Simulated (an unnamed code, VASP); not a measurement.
# Cross-check of AlP between VASP and the unnamed code

Aim: how closely do two programs agree when they are given the same cell, functional and k mesh? The cell is taken from a series of runs on this material, whose earlier steps may have relaxed, scaled, displaced or heated it; both programs get it as it stands.

Calculated with the unnamed code; plane waves, with VASP 6.6.1 beside it; PBE.

## (1) The structure

The cell holds 2 atoms: 1 Al and 1 P. Cell: a = 4.057 Å, b = 3.969 Å, c = 24.400 Å, α = 90.0°, β = 90.0°, γ = 120.7°. Vacuum lies along c.

## (2) the unnamed code: zone-centre phonons, PBE, pair 1

The unnamed code runs on its PAW soft_1 files.

Second derivatives magnify differences that forces hide, and they need a tight electronic threshold.

The input, input.yaml:

```yaml
crystal:
  lattice:
    - [4.05737233, 0.0, 0.0]
    - [-2.028686165, 3.4114441847, 0.0]
    - [0.0, 0.0, 24.4]
  atoms:
    - { symbol: Al, position: [0.3317261521, 0.6634523042, 0.4098360656] }
    - { symbol: P, position: [0.6682738479, 0.3365476958, 0.4098360656] }
  periodic: [true, true, false]
kpoints:
  mp_grid: { grid: [9, 9, 1] }
hamiltonian:
  xc: pbe
  pseudopotentials: { kind: paw, paw: { folder: soft_1 } }
scf:
  occupations: { method: fixed }
output:
  eigenvalues: true
phonons:
  method: dfpt
```

Run with:

```sh
$ dft run input.yaml --threads 4 --pin off --max-ram 16384MiB --backend cpu --events-out ev --progress --plain --runs-dir out
```

Numbers of over 12 decimals in the logs are rounded to 6 here.

Log:

```text
Warning: crystal.symmetry: narrowed to the stabiliser of the run's FFT grids — unitary ops 4 → 2. A phonons.method: dfpt run fills in the rows of the dynamical matrix that it does not solve by its symmetry operations, which is exact only for operations that map its FFT grids onto themselves: filled in by any other, the frequencies could depend on the order in which like atoms are typed, or, by more than the grids' own error, on where the crystal sits among the grids' points. Excluded: 2 operations. The run can therefore solve more perturbations, solve them on more k-points, or both, and cost more. [rest of the remark cut]
Engine: dft, aarch64-unknown-linux-gnu
Pseudopotentials: kind: paw
Pseudopotential: Al, paw, valence charge 3, recommended cutoff 420 eV (normal), soft_1/Al.paw
Pseudopotential: P, paw, valence charge 5, recommended cutoff 420 eV (normal), soft_1/P.paw
Functional definition: PBE
  parameter kappa = 0.804
  parameter beta = 0.066725
  exchange = pbe_x(kappa = kappa, mu = beta*pi^2/3)
  correlation = pbe_c(beta = beta)
Crystal: 2 atoms, lattice volume = 337.733 Å³
Basis set: ecut = 420 eV, 6641 PW (Γ), exchange–correlation on 60×60×360 points (8 copies of the dense FFT grid, shifted against one another)
Bands: 8, of which v1, the nominal top of the filled ones, is band 4 counted from 1 (3 counted from 0)
Symmetry: 4 space group operations
k-points: 25 of 81 (irreducible under 2 space group operations, time reversal used)
Non-local potential: Al, projectors of the file, l = 0: 2, l = 1: 2, l = 2: 1
Non-local potential: P, projectors of the file, l = 0: 2, l = 1: 2, l = 2: 1
PAW form: soft (Blöchl's): semilocal exchange-correlation on the pseudo side does not see the compensation charge
PAW one-centre angular grid: Al, 110 points (default); XC on 64 Gauss nodes
PAW one-centre angular grid: P, 110 points (default); XC on 64 Gauss nodes
Initial density: superposition of atomic densities (neutral atoms: chi_scale 0, normalization atom)
Initial wavefunctions: pseudopotential atomic-orbital guess
Functional: x = pbe(κ = 0.804, μ = 0.219515), c = pbe(β = 0.066725)
SCF iter   1: F=—  HF=-1294.011783 eV  |F-HF|=—  |Δ(HF+E_count)|=         —  Δρ=1.84e-2  dr2=2.19e0  ethr=3.10e-3  ⟨swp⟩=7.6  Hψ=1867  notcnv=0  defer=47
preconditioner: auto → none  [insulator: Δε(μ)=2.419 eV  Ē_g=9.385 eV  n_scr=10 (ndim 8)  ℏωp=5.7 eV  f_vac=0.747  ε∞_Penn≈1.4]
SCF iter   2: F=—  HF=-1293.409515 eV  |F-HF|=—  |Δ(HF+E_count)|=   6.02e-1  Δρ=7.58e-3  dr2=1.65e-1  ethr=3.10e-3  ⟨swp⟩=4.4  Hψ=740  notcnv=0  defer=47
SCF iter   3: F=—  HF=-1293.374913 eV  |F-HF|=—  |Δ(HF+E_count)|=   3.46e-2  Δρ=3.33e-3  dr2=3.22e-2  ethr=2.06e-3  ⟨swp⟩=2.9  Hψ=346  notcnv=0  defer=48
SCF iter   4: F=—  HF=-1293.371866 eV  |F-HF|=—  |Δ(HF+E_count)|=   3.05e-3  Δρ=1.44e-3  dr2=6.00e-3  ethr=4.03e-4  ⟨swp⟩=2.7  Hψ=302  notcnv=0  defer=47
SCF iter   5: F=—  HF=-1293.371174 eV  |F-HF|=—  |Δ(HF+E_count)|=   6.93e-4  Δρ=2.73e-4  dr2=2.02e-4  ethr=7.51e-5  ⟨swp⟩=2.9  Hψ=347  notcnv=0  defer=50
SCF iter   6: F=—  HF=-1293.371183 eV  |F-HF|=—  |Δ(HF+E_count)|=   9.01e-6  Δρ=4.54e-5  dr2=8.84e-6  ethr=2.53e-6  ⟨swp⟩=2.3  Hψ=375  notcnv=0  defer=50
SCF iter   7: F=—  HF=-1293.371182 eV  |F-HF|=—  |Δ(HF+E_count)|=   9.94e-7  Δρ=8.85e-6  dr2=3.98e-7  ethr=1.11e-7  ⟨swp⟩=3.2  Hψ=355  notcnv=0  defer=50
SCF iter   8: F=—  HF=-1293.371185 eV  |F-HF|=—  |Δ(HF+E_count)|=   3.44e-6  Δρ=9.02e-7  dr2=4.62e-9  ethr=4.98e-9  ⟨swp⟩=2.7  Hψ=345  notcnv=0  defer=44
SCF iter   9: F=—  HF=-1293.371185 eV  |F-HF|=—  |Δ(HF+E_count)|=   1.01e-9  Δρ=2.81e-7  dr2=4.57e-10  ethr=5.77e-11  ⟨swp⟩=3.3  Hψ=370  notcnv=0  defer=44
SCF iter  10: F=-1293.371185 eV  HF=-1293.371185 eV  |F-HF|=2.27e-12  |Δ(HF+E_count)|=  1.34e-10  Δρ=2.39e-8  dr2=1.39e-12  ethr=1.25e-12  ⟨swp⟩=19.3  Hψ=2468  notcnv=0
SCF 1 converged in 10 iterations: F = -1293.371185 eV  dr2 = 1.39e-12
  greatest PAW one-centre occupation: 0.768 electrons in one spin orbital (limit 2), on the P atom at site 1 (counted from 0), in its partial waves of l = 0
DFPT response loops at Γ: preconditioner auto → none (the input reference at scf.mixing.eps_inf says where Resta's filter doesn't serve); β = 0.50; Broyden in place of MSR1
SCF converged after 10 iterations
Free energy (F): -1293.371185 eV
Harris-Foulkes:  -1293.371185 eV  (|F-HF|=2.27e-12)
Internal energy: -1293.371185 eV  (E = F + TS)
E sigma→0 (E₀):  -1293.371185 eV
Fermi energy:    -5.341871 eV
--- Per-component energies (eV) ---
  E_band       = -75.932718
  E_kinetic    = 88.588763
  E_local      = -2336.944021  (includes V_loc(G=0)·N_el)
  E_nonlocal   = 42.336156
  E_hartree    = 1114.480204
  E_xc         = -108.831093
  E_vxc        = -87.698363  (∫ρ·V_xc dr)
  E_paw        = -1027.596362  (= ΣΔE_a)
  E_vpaw       = -11.175659  (= ΣTr[D̂ρ^β])
  E_aug_tail   = -0.000002  (compensation charges beyond the density's cutoff)
  E_ewald      = 934.595171
  E_smearing   = -0.000000  (= −TS)
  E_closure    = -0.000000  (closes the sum)
  Σ components = -1293.371185   (vs F -1293.371185, Δ=0.00e0)
--- Band table (eV; the first three rows and the last of 25) ---
  k-point 0: bands = ["-15.8031", "-7.1426", "-6.4388", "-6.2351", "-3.3814", "-1.0012", "-0.9903", "-0.7605"]
  k-point 1: bands = ["-15.6957", "-7.0227", "-7.0095", "-6.5968", "-2.8390", "-1.0406 (-1.0406°)", "-0.5828", "-0.5713"]
  k-point 2: bands = ["-15.3917", "-8.3553", "-6.9367", "-6.6759", "-2.6903", "-0.7576 (-0.7577°)", "-0.5934", "0.4061"]
  k-point 24: bands = ["-14.8095", "-9.8608", "-7.9405", "-5.9488", "-2.0562", "-0.8238", "-0.1836", "0.8189"]
  ° read free of the cell's end (the report's vacuum.weakly_bound_levels)
--- Phonons (Γ-DFPT): 6 representative perturbations + reference, on 25 of 81 k-points (Σ response iterations 18) ---
  ASR residual: 1.973e-5 → 0.000e0 eV/Å²; symmetrization residual: 2.252e-6 eV/Å²
  The last average, over the group as it would stand without the narrowing to the FFT grids, took up to 6.897e-7 eV/Å² of the zone centre's force constants
  ASR residual per site (eV/Å²): 1.16e-5 1.97e-5
  Γ frequencies (cm⁻¹): 0.00 0.00 0.00 86.74 487.34 494.30
  non-analytic LO–TO correction: not included (Born effective charges unavailable; polar crystals: no LO–TO splitting at Γ)
```

Wall time 9.2 s (4 threads of Arm Neoverse V2, shared host); peak memory 0.78 GiB.

The column dr2 measures how far the density is from self-consistency, as an energy; F and HF (Harris–Foulkes) agree once it is small.

## (3) VASP: zone-centre phonons, PBE, pair 1

The same cell, functional and mesh now go to VASP, with its own data sets.

Lines of VASP's logs that name or quote its potential files are left out.

The input, INCAR:

```
SYSTEM = AlP
PREC = Accurate
ENCUT = 500
EDIFF = 1E-08
NELM = 120
ISMEAR = 0
SIGMA = 0.01
LREAL = .FALSE.
ALGO = Normal
GGA = PE
NBANDS = 10
LORBIT = 11
LWAVE = .FALSE.
LCHARG = .FALSE.
ISIF = 2
LDIPOL = .TRUE.
IDIPOL = 3
DIPOL = 0.5 0.5 0.41
LVHAR = .TRUE.
IBRION = 8
LASPH = .TRUE.
GGA_COMPAT = .FALSE.
EFERMI = MIDGAP
NELMDL = -8
KPAR = 2
```

The input, POSCAR:

```
AlP
1.0
    4.0573723300      0.0000000000      0.0000000000
   -2.0286861650      3.4114441847      0.0000000000
    0.0000000000      0.0000000000     24.4000000000
Al P
1 1
Direct
    0.3317261521      0.6634523042      0.4098360656
    0.6682738479      0.3365476958      0.4098360656
```

The input, KPOINTS:

```
Automatic mesh
0
Gamma
9 9 1
0 0 0
```

Potentials, in the order of the species: Al and P (PBE family, release 64).

Run with:

```sh
$ mpirun -np 2 vasp_std
```

Log:

```text
[banner, memory and clock lines left out]
running    2 mpi-ranks, on    1 nodes
 distrk:  each k-point on    1 cores,    2 groups
 distr:  one band on    1 cores,    1 groups

 POSCAR found type information on POSCAR AlP
 POSCAR found :  2 types and       2 ions
 LDA part: xc-table for (Slater+PW92), standard interpolation
 POSCAR, INCAR and KPOINTS ok, starting setup
 FFT: planning ... GRIDC
 FFT: planning ... GRID_SOFT
 FFT: planning ... GRID
 WAVECAR not read
 entering main loop
       N       E                     dE             d eps       ncg     rms          rms(c)
DAV:   1     0.425337782547E+02    0.42534E+02   -0.21084E+03   500   0.471E+02
DAV:   2    -0.447261637124E+01   -0.47006E+02   -0.42603E+02   726   0.772E+01
DAV:   3    -0.984028221705E+01   -0.53677E+01   -0.53604E+01   694   0.334E+01
DAV:   4    -0.995019043005E+01   -0.10991E+00   -0.10987E+00   764   0.596E+00
DAV:   5    -0.995091994693E+01   -0.72952E-03   -0.72948E-03   764   0.521E-01
DAV:   6    -0.995092812529E+01   -0.81784E-05   -0.81783E-05   794   0.532E-02
DAV:   7    -0.995092821172E+01   -0.86430E-07   -0.86451E-07   794   0.546E-03
DAV:   8    -0.995092821364E+01   -0.19236E-08   -0.19187E-08   782   0.671E-04    0.447E+00
DAV:   9    -0.938410498709E+01    0.56682E+00   -0.14766E+00   618   0.428E+00    0.273E+00
DAV:  10    -0.931272773025E+01    0.71377E-01   -0.37921E-01   722   0.237E+00    0.145E+00
DAV:  11    -0.930408076955E+01    0.86470E-02   -0.46074E-02   802   0.977E-01    0.506E-01
DAV:  12    -0.930397210800E+01    0.10866E-03   -0.33559E-03   708   0.267E-01    0.153E-01
DAV:  13    -0.930266790323E+01    0.13042E-02   -0.16438E-03   748   0.167E-01    0.593E-02
DAV:  14    -0.930272078679E+01   -0.52884E-04   -0.92345E-05   710   0.430E-02    0.296E-02
[...]
DAV:  21    -0.930405884733E+01   -0.31668E-04   -0.19660E-06   712   0.404E-03    0.841E-04
DAV:  22    -0.930406280288E+01   -0.39556E-05   -0.47342E-08   804   0.912E-04    0.405E-04
DAV:  23    -0.930406787513E+01   -0.50722E-05   -0.11836E-07   654   0.103E-03    0.106E-04
DAV:  24    -0.930406919711E+01   -0.13220E-05   -0.33716E-08   746   0.468E-04    0.123E-04
DAV:  25    -0.930406959971E+01   -0.40259E-06   -0.79230E-09   664   0.247E-04    0.113E-04
DAV:  26    -0.930406962925E+01   -0.29545E-07   -0.19183E-10   754   0.644E-05    0.356E-05
DAV:  27    -0.930406964100E+01   -0.11746E-07   -0.32798E-11   598   0.370E-05    0.227E-05
DAV:  28    -0.930406964428E+01   -0.32862E-08    0.28611E-11   700   0.195E-05
   1 F= -.93040696E+01 E0= -.93040696E+01  d E =0.000000E+00
 Linear response reoptimize wavefunctions to high precision
DAV:   1    -0.930406964457E+01   -0.28928E-09    0.63721E-11   672   0.571E-06
DAV:   2    -0.930406964458E+01   -0.11369E-10    0.59350E-11   708   0.107E-06
 Linear response DOF=           6
 Linear response progress:
  Degree of freedom:   1/  6
       N       E                     dE             d eps       ncg     rms          rms(c)
RMM:   1    -0.765938018278E-02   -0.76594E-02    0.10083E-02  1921   0.634E-01
RMM:   2    -0.686199618318E-02    0.79738E-03   -0.68462E-04  1365   0.160E-01    0.849E-02
RMM:   3    -0.674923128775E-02    0.11276E-03   -0.12176E-04  1288   0.556E-02    0.478E-02
RMM:   4    -0.673418651244E-02    0.15045E-04   -0.95110E-05  1374   0.493E-02    0.947E-03
RMM:   5    -0.671172058530E-02    0.22466E-04   -0.91147E-06  1394   0.165E-02    0.170E-03
RMM:   6    -0.670782435753E-02    0.38962E-05   -0.33833E-07  1481   0.371E-03    0.111E-03
RMM:   7    -0.670346776301E-02    0.43566E-05   -0.79926E-08  1395   0.184E-03    0.164E-04
RMM:   8    -0.670326979589E-02    0.19797E-06   -0.11616E-09  1599   0.386E-04    0.103E-04
RMM:   9    -0.670308209456E-02    0.18770E-06   -0.11935E-09  1449   0.151E-04    0.441E-05
RMM:  10    -0.670305738094E-02    0.24714E-07    0.13501E-10  1462   0.881E-05    0.862E-06
RMM:  11    -0.670299721453E-02    0.60166E-07    0.23982E-09  1535   0.303E-05    0.412E-06
RMM:  12    -0.670300667616E-02   -0.94616E-08    0.22052E-09  1670   0.117E-05    0.125E-06
 first order change of Fermi-energy   0.25515E-03
 force on displaced ion       1 direction 1 : -12.556   0.004   0.000
 Linear response progress:
  Degree of freedom:   2/  6
       N       E                     dE             d eps       ncg     rms          rms(c)
RMM:   1    -0.739323828653E-02   -0.73932E-02    0.98505E-03  1161   0.622E-01
RMM:   2    -0.673333395364E-02    0.65990E-03   -0.68205E-04   839   0.157E-01    0.835E-02
RMM:   3    -0.661685811175E-02    0.11648E-03   -0.11829E-04   796   0.550E-02    0.475E-02
RMM:   4    -0.659427612948E-02    0.22582E-04   -0.94013E-05   856   0.492E-02    0.929E-03
RMM:   5    -0.657139573501E-02    0.22880E-04   -0.84304E-06   872   0.161E-02    0.175E-03
RMM:   6    -0.656701185568E-02    0.43839E-05   -0.33945E-07   908   0.372E-03    0.111E-03
RMM:   7    -0.656229114533E-02    0.47207E-05   -0.11683E-07   903   0.186E-03    0.181E-04
RMM:   8    -0.656201064081E-02    0.28050E-06   -0.51519E-09   980   0.401E-04    0.102E-04
RMM:   9    -0.656181320853E-02    0.19743E-06   -0.58662E-10   930   0.159E-04    0.448E-05
RMM:  10    -0.656178036700E-02    0.32842E-07    0.11608E-10   962   0.909E-05    0.131E-05
RMM:  11    -0.656171370368E-02    0.66663E-07    0.14878E-09  1012   0.425E-05    0.813E-06
[...]
RMM:   4    -0.929864233312E-02    0.20527E-03   -0.12683E-04   955   0.423E-02    0.164E-02
RMM:   5    -0.927060758579E-02    0.28035E-04   -0.19401E-05  1013   0.234E-02    0.413E-03
RMM:   6    -0.929640206887E-02   -0.25794E-04   -0.11533E-06   983   0.499E-03    0.247E-03
RMM:   7    -0.933951755906E-02   -0.43115E-04   -0.38050E-06  1001   0.687E-03    0.106E-03
RMM:   8    -0.934200825651E-02   -0.24907E-05   -0.56102E-07   994   0.209E-03    0.684E-04
RMM:   9    -0.935306683312E-02   -0.11059E-04   -0.31551E-06  1032   0.415E-03    0.271E-04
RMM:  10    -0.935134133323E-02    0.17255E-05   -0.32949E-07  1053   0.136E-03    0.201E-04
RMM:  11    -0.934896386307E-02    0.23775E-05   -0.26016E-07  1077   0.111E-03    0.665E-05
RMM:  12    -0.934820559837E-02    0.75826E-06   -0.18984E-08  1048   0.336E-04    0.517E-05
RMM:  13    -0.934767302164E-02    0.53258E-06   -0.14011E-08  1059   0.282E-04    0.187E-05
RMM:  14    -0.934766415235E-02    0.88693E-08   -0.15974E-09  1048   0.814E-05    0.120E-05
 first order change of Fermi-energy   0.47783E-01
 force on displaced ion       1 direction 3 :  -0.000  -0.000   1.929
 Linear response progress:
  Degree of freedom:   4/  6
       N       E                     dE             d eps       ncg     rms          rms(c)
RMM:   1    -0.499401706691E-01   -0.49940E-01    0.69077E-02  1840   0.149E+00
RMM:   2    -0.502739353633E-01   -0.33376E-03   -0.18136E-03  1365   0.276E-01    0.139E-01
RMM:   3    -0.504918850623E-01   -0.21795E-03   -0.46708E-04  1211   0.103E-01    0.671E-02
RMM:   4    -0.509519241515E-01   -0.46004E-03   -0.25379E-04  1299   0.674E-02    0.177E-02
RMM:   5    -0.510052163071E-01   -0.53292E-04   -0.14211E-05  1397   0.232E-02    0.872E-03
RMM:   6    -0.509913999484E-01    0.13816E-04   -0.54165E-07  1501   0.502E-03    0.684E-03
RMM:   7    -0.509963099493E-01   -0.49100E-05   -0.16609E-07  1382   0.258E-03    0.685E-04
RMM:   8    -0.510006072122E-01   -0.42973E-05   -0.35427E-08  1458   0.860E-04    0.306E-04
RMM:   9    -0.510009757369E-01   -0.36852E-06   -0.12964E-08  1404   0.426E-04    0.126E-04
RMM:  10    -0.510012709220E-01   -0.29519E-06   -0.21947E-09  1642   0.990E-05    0.225E-05
RMM:  11    -0.510013719673E-01   -0.10105E-06    0.60484E-09  1460   0.387E-05    0.194E-05
RMM:  12    -0.510013220003E-01    0.49967E-07   -0.13404E-08  1711   0.193E-05    0.388E-06
RMM:  13    -0.510013263315E-01   -0.43312E-08    0.34308E-09  1515   0.152E-05    0.196E-06
 first order change of Fermi-energy  -0.41175E-03
 force on displaced ion       2 direction 1 : -12.550   0.008   0.000
 Linear response progress:
  Degree of freedom:   5/  6
       N       E                     dE             d eps       ncg     rms          rms(c)
RMM:   1    -0.495693282243E-01   -0.49569E-01    0.65567E-02  1134   0.148E+00
RMM:   2    -0.498500199086E-01   -0.28069E-03   -0.16759E-03   824   0.269E-01    0.134E-01
RMM:   3    -0.500877737809E-01   -0.23775E-03   -0.40434E-04   760   0.975E-02    0.657E-02
RMM:   4    -0.505469452797E-01   -0.45917E-03   -0.22365E-04   795   0.644E-02    0.173E-02
RMM:   5    -0.506041096881E-01   -0.57164E-04   -0.12898E-05   880   0.224E-02    0.860E-03
RMM:   6    -0.505906248176E-01    0.13485E-04   -0.50093E-07   955   0.475E-03    0.684E-03
RMM:   7    -0.505937759055E-01   -0.31511E-05   -0.19187E-07   907   0.242E-03    0.643E-04
RMM:   8    -0.505984300102E-01   -0.46541E-05   -0.45154E-08   928   0.881E-04    0.296E-04
RMM:   9    -0.505988996100E-01   -0.46960E-06   -0.24259E-09   940   0.418E-04    0.112E-04
RMM:  10    -0.505991845878E-01   -0.28498E-06    0.63410E-09   989   0.106E-04    0.242E-05
RMM:  11    -0.505992264906E-01   -0.41903E-07    0.15990E-08   981   0.449E-05    0.106E-05
RMM:  12    -0.505992053820E-01    0.21109E-07   -0.11205E-07  1027   0.352E-05    0.594E-06
RMM:  13    -0.505992279428E-01   -0.22561E-07   -0.14071E-07  1040   0.454E-05    0.637E-06
RMM:  14    -0.505992156981E-01    0.12245E-07   -0.51343E-08  1062   0.294E-05    0.263E-06
RMM:  15    -0.505992055619E-01    0.10136E-07   -0.88260E-08  1038   0.229E-05    0.288E-06
RMM:  16    -0.505992085686E-01   -0.30067E-08   -0.91408E-08  1020   0.207E-05    0.934E-07
 first order change of Fermi-energy  -0.78614E-02
 force on displaced ion       2 direction 2 :   0.000 -12.926   0.000
 Linear response progress:
  Degree of freedom:   6/  6
       N       E                     dE             d eps       ncg     rms          rms(c)
RMM:   1    -0.608561431498E-01   -0.60856E-01    0.13538E-02  1161   0.117E+00
RMM:   2    -0.608694009166E-01   -0.13258E-04   -0.12435E-03   897   0.210E-01    0.584E-02
RMM:   3    -0.606832019892E-01    0.18620E-03   -0.28719E-04   861   0.692E-02    0.379E-02
RMM:   4    -0.607827542784E-01   -0.99552E-04   -0.72325E-05   914   0.299E-02    0.142E-02
RMM:   5    -0.609312830031E-01   -0.14853E-03   -0.34612E-06   891   0.106E-02    0.443E-03
RMM:   6    -0.610396272396E-01   -0.10834E-03   -0.23567E-06  1002   0.699E-03    0.267E-03
RMM:   7    -0.611007299574E-01   -0.61103E-04   -0.23409E-06   999   0.507E-03    0.847E-04
RMM:   8    -0.611132803286E-01   -0.12550E-04   -0.91234E-07   990   0.250E-03    0.728E-04
RMM:   9    -0.611168837969E-01   -0.36035E-05   -0.86160E-07  1010   0.208E-03    0.234E-04
RMM:  10    -0.611115281861E-01    0.53556E-05   -0.39000E-07  1036   0.131E-03    0.136E-04
RMM:  11    -0.611106863970E-01    0.84179E-06   -0.37356E-08  1019   0.456E-04    0.555E-05
RMM:  12    -0.611090196537E-01    0.16667E-05   -0.29473E-08  1037   0.412E-04    0.326E-05
RMM:  13    -0.611085978099E-01    0.42184E-06    0.97442E-09  1024   0.101E-04    0.172E-05
RMM:  14    -0.611081091502E-01    0.48866E-06    0.21990E-08  1039   0.113E-04    0.958E-06
RMM:  15    -0.611083302997E-01   -0.22115E-06    0.36506E-08  1050   0.386E-05    0.457E-06
RMM:  16    -0.611087248469E-01   -0.39455E-06    0.62770E-08  1038   0.432E-05    0.349E-06
RMM:  17    -0.611088755551E-01   -0.15071E-06    0.14646E-07  1019   0.206E-05    0.230E-06
RMM:  18    -0.611091807923E-01   -0.30524E-06    0.80694E-08  1012   0.226E-05    0.221E-06
RMM:  19    -0.611092292811E-01   -0.48489E-07    0.59800E-08   948   0.162E-05    0.113E-06
RMM:  20    -0.611092614657E-01   -0.32185E-07    0.72163E-08   911   0.158E-05    0.721E-07
RMM:  21    -0.611092640581E-01   -0.25924E-08    0.94531E-08   843   0.145E-05    0.534E-07
 first order change of Fermi-energy   0.89708E-01
 force on displaced ion       2 direction 3 :  -0.000   0.001  -4.250
 Linear response finished
```

Hardware: 2 MPI ranks of AMD EPYC 9R45 (Zen 5), shared host.

## A fault in the set-up: the dipole correction in a response run

The input of VASP's phonon run in step 3 combines linear response (IBRION = 8) with the dipole correction (LDIPOL). VASP doesn't warn of that, but in this version the combination can spoil the modes that move atoms along the normal. The modes show it: a free slab can be moved in any direction at no cost, so three of them must be zero, yet only two lie within 10 cm⁻¹ of zero.

The rerun leaves the dipole correction out. Changes to INCAR:

```diff
-LDIPOL = .TRUE.
-IDIPOL = 3
-DIPOL = 0.5 0.5 0.41
-LVHAR = .TRUE.
-KPAR = 2
+KPAR = 4
```

KPAR shares the k points among the ranks. Before and after:

| run | LDIPOL |
| --- | --- |
| first run | on |
| rerun | off |
| finite displacements | on |

The modes in cm⁻¹, with imaginary ones negative and each column sorted, so that a row need not be the same vibration throughout:

| no. | first run | rerun | finite displacements | unnamed code, unchanged |
| --- | --- | --- | --- | --- |
| 1 | -146.5 | -0.2 | -0.1 | 0.0 |
| 2 | -0.1 | -0.1 | 0.0 | 0.0 |
| 3 | 0.0 | 0.0 | 0.0 | 0.0 |
| 4 | 198.4 | 83.0 | 85.5 | 86.7 |
| 5 | 486.6 | 486.6 | 486.6 | 487.3 |
| 6 | 493.7 | 493.7 | 493.7 | 494.3 |

Finite displacements (IBRION = 6) are an independent check, and do work with the dipole correction. Row by row, the rerun and that check differ by at most 2.6 cm⁻¹. Differences are taken before rounding. The first run was on 2 MPI ranks of AMD EPYC 9R45 (Zen 5), shared host. The new runs used another build of VASP 6.6.1, on 4 MPI ranks of AMD EPYC (Zen 4) in a virtual machine, shared host.

Row by row, the first run and the rerun differ most at no. 1 (-146.5 against -0.2 cm⁻¹) and no. 4 (198.4 against 83.0 cm⁻¹). Row by row, the rerun and the unnamed code differ by at most 3.8 cm⁻¹. The new values replace the first ones. The other numbers above are still those of the first settings.

[end of part 1 of 2]

[Lines on the potential files, build, host, timing and source positions are cut from VASP's logs without a mark.]

[Logs are printed without paths, hosts, clocks, repeated set-up lines and the standing remarks that a program may print on its own settings, such as how far it seeks lower states.]

[Hosts, paths, dates, database ids (printed as entryN), source tags and the programs' standing remarks are cut or masked in the printed files.]

[VASP runs that did not converge can be left out without a line of their own.]
